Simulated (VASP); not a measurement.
GePt:

```xyz
8
Lattice="5.8352 0.0316 -0.0549 0.0204 3.7499 -0.0363 -0.0583 -0.0598 6.1291" Properties=species:S:1:pos:R:3 pbc="T T T"
Ge    3.9436    0.8765    3.2931
Ge    4.6780    2.6862    0.4107
Ge    1.8732    2.6994    2.5189
Ge    0.9595    0.8118    5.6297
Pt    5.6481    0.9672    1.8934
Pt    2.9034    2.7117    5.0189
Pt    0.0978    2.8010    4.1113
Pt    3.0697    0.9194    1.2875
```

The cell was built by a generator and needn't be a form met in nature.

| Property | Result |
| --- | --- |
| Program | VASP 6.6.1 |
| Task | relaxation of cell and atoms |
| Functional | PBE |
| Potentials or basis | VASP PAW PBE potentials, release 64 (Ge_d, Pt) |
| Cutoff | 520 eV |
| k mesh | 4 × 6 × 4 |
| Occupations | gaussian, width 0.15 eV |
| Spin | no spin polarisation |

At the start: pressure 11.1 GPa; volume 16.76 Å³/atom.

Question: How do energy, volume and symmetry change on relaxing?

Answer: Over 28 steps the energy falls by 272.2 meV/atom and the volume is 16.87 Å³/atom (+0.6 %); space group P2_12_12_1 (No. 19, to 0.05 Å).

Step by step:
| step | energy change (eV) | largest force (eV/Å) | pressure (GPa) | volume (Å³) |
| --- | --- | --- | --- | --- |
| 1 | 0.0000 | 7.7251 | 11.12 | 134.08 |
| 2 | -0.5036 | 0.9287 | -15.48 | 157.65 |
| 3 | -1.6420 | 0.9233 | -7.99 | 144.31 |
| 4 | -1.6481 | 1.0045 | -7.74 | 143.85 |
| 5 | -1.6500 | 1.1381 | -7.02 | 143.16 |
| 6 | -2.0137 | 0.9094 | 4.82 | 131.33 |
| 7 | -2.0308 | 0.8924 | 2.20 | 133.29 |
| 8 | -2.1281 | 0.4320 | 0.54 | 134.34 |
| 9 | -2.1360 | 0.4551 | 0.30 | 134.75 |
| 10 | -2.1623 | 0.1880 | -0.81 | 135.46 |
| 11 | -2.1664 | 0.1438 | -1.12 | 135.85 |
| 12 | -2.1687 | 0.1971 | 1.22 | 133.86 |
| 13 | -2.1726 | 0.1249 | -0.01 | 134.72 |
| 14 | -2.1725 | 0.1198 | 0.28 | 134.61 |
| 15 | -2.1725 | 0.1224 | 0.07 | 134.66 |
| 16 | -2.1725 | 0.1189 | 0.34 | 134.63 |
| 17 | -2.1756 | 0.0748 | 0.32 | 134.64 |
| 18 | -2.1763 | 0.0685 | 0.32 | 134.64 |
| 19 | -2.1766 | 0.0776 | 0.34 | 134.64 |
| 20 | -2.1766 | 0.0752 | 0.31 | 134.64 |
| 21 | -2.1766 | 0.0721 | 0.32 | 134.64 |
| 22 | -2.1769 | 0.0223 | -0.79 | 135.39 |
| 23 | -2.1774 | 0.0647 | -0.39 | 135.08 |
| 24 | -2.1774 | 0.0637 | -0.03 | 134.97 |
| 25 | -2.1774 | 0.0498 | -0.38 | 135.02 |
| 26 | -2.1774 | 0.0617 | -0.05 | 134.99 |
| 27 | -2.1774 | 0.0525 | -0.02 | 135.01 |
| 28 | -2.1778 | 0.0250 | 0.05 | 134.93 |

Final structure:
```
Ge Pt
1.0
     5.82744   -0.00114   -0.00115
     0.00028    3.74683   -0.00196
    -0.00171   -0.00044    6.17977
Ge Pt
4 4
Cartesian
  3.9955 0.8757 3.6308
  4.7447 2.7621 0.5387
  1.8338 2.7474 2.5516
  1.0761 0.8994 5.6394
  5.8123 0.8951 1.8999
  2.9223 2.7412 4.9886
  0.0079 2.7799 4.2765
  2.8979 0.8674 1.1889
```

The PBE cell relaxation behind this (8 atoms in its input) took 17 min of wall time on 4 MPI ranks of Intel Xeon Platinum 8488C (Sapphire Rapids). Command: `mpirun -np 4 vasp_std > vasp.out`. The host was shared with other jobs.

Checking the settings:

There is a warning in the output of the VASP run above:

```
You have a (more or less) 'small supercell' and for smaller cells
it is recommended to use the reciprocal-space projection scheme!
The real-space optimization is not efficient for small cells and it
is also less accurate ...
Therefore, set LREAL=.FALSE. in the INCAR file.
```

LREAL = Auto evaluates the projectors on a real-space grid. That approximation is meant to save time in large cells, and LREAL = .FALSE. avoids its error.

So the calculation was run again with this line in the INCAR, and nothing else changed:

```
LREAL = .FALSE.
```

The warning no longer appears.

|  | first run | second run |
| --- | --- | --- |
| relaxed volume per atom (Å³) | 16.87 | 16.87 |
| relaxed length of the first cell vector (Å) | 5.827 | 5.828 |
| relaxed length of the second cell vector (Å) | 3.747 | 3.747 |
| relaxed length of the third cell vector (Å) | 6.180 | 6.180 |

Here the values hardly move, which could only be known by checking.

Both runs used VASP 6.6.1, the later one in a build with local bug fixes. The second took 23 min on one core of an Intel Xeon 6975P-C, on a shared host.
